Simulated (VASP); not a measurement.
Runs of VASP 6.6.1 on MgO. The structure is that of space group Pmmm (No. 47), or close to it. The cells are those of the table. 

```tsv
potentials or basis	cell	k mesh	cutoff (eV)	smearing	second run	gap on the mesh (eV)	pressure (GPa)	largest force (eV/Å)
VASP PAW PBE potentials, release 64 (Mg_sv, O)	a = 2.821, b = 3.185, c = 7.358 Å, 6 atoms	6 × 6 × 4	600	gaussian 0.1 eV	valence_matched	1.01	19.4	(c)
VASP PAW PBE potentials, release 64 (Mg, O)	a = 2.979, b = 3.234, c = 7.781 Å, 6 atoms	10 × 8 × 4	520	gaussian 0.02 eV	-	1.25	-0.4	0.01
VASP PAW PBE potentials, release 64 (Mg, O)	a = 2.821, b = 3.185, c = 7.358 Å, 6 atoms	6 × 6 × 4	520	gaussian 0.1 eV	-	0.95	(a)	(b)
VASP PAW PBE potentials, release 64 (Mg, O)	a = 2.978, b = 3.232, c = 7.778 Å, 6 atoms	6 × 6 × 4	520	gaussian 0.1 eV	-	1.25	-0.2	0.02
```

Alike in all rows: task single point; level PBE; no spin polarisation.

**Question.** Estimate the missing entries.

**Answer.** (a) 19.2; (b) 1.07; (c) 1.02.

Caveats: forces of over 1 eV/Å act on the atoms, so gaps and moduli don't describe the material at rest (some runs); the cutoff is under 1.25 times the usual one of these potentials, so pressure, stress and relaxed cells hold a basis-set (Pulay) error (some runs).

A k mesh can miss the band edges.

The runs don't all hold the same shells in valence.

A closer look at the VASP input:

There is a fault in the input of one of the VASP runs behind these results (MgO, PBE, 6×6×4 mesh, Mg_sv). ENCUT = 600 eV leaves little margin over the default cutoff (ENMAX) of the Mg_sv potential. An incomplete basis shows most in the stress, where it acts as a false pressure (Pulay stress), and so also in a relaxed cell. The usual choice for stresses is about 1.3 times the largest ENMAX.

The run was repeated with this line in the INCAR, all else as before:

```
ENCUT = 650
```

|  | first run | second run |
| --- | --- | --- |
| pressure (GPa) | 19.43 | 19.05 |
| gap on the k mesh (eV) | 1.01 | 1.01 |
| largest force on an atom (eV/Å) | 1.024 | 1.028 |

With the change the pressure falls by 0.38 GPa. As far as this setting goes, the second run's values are the better ones. The other settings and the input cell are as before, and weren't tested.

Both runs used VASP 6.6.1, the later one in a build with local bug fixes that don't change this comparison. The second took 66 s on one core of an Intel Xeon 6975P-C, on a shared host.

The runs were launched with `mpirun -np 1 vasp_std > vasp.out`.
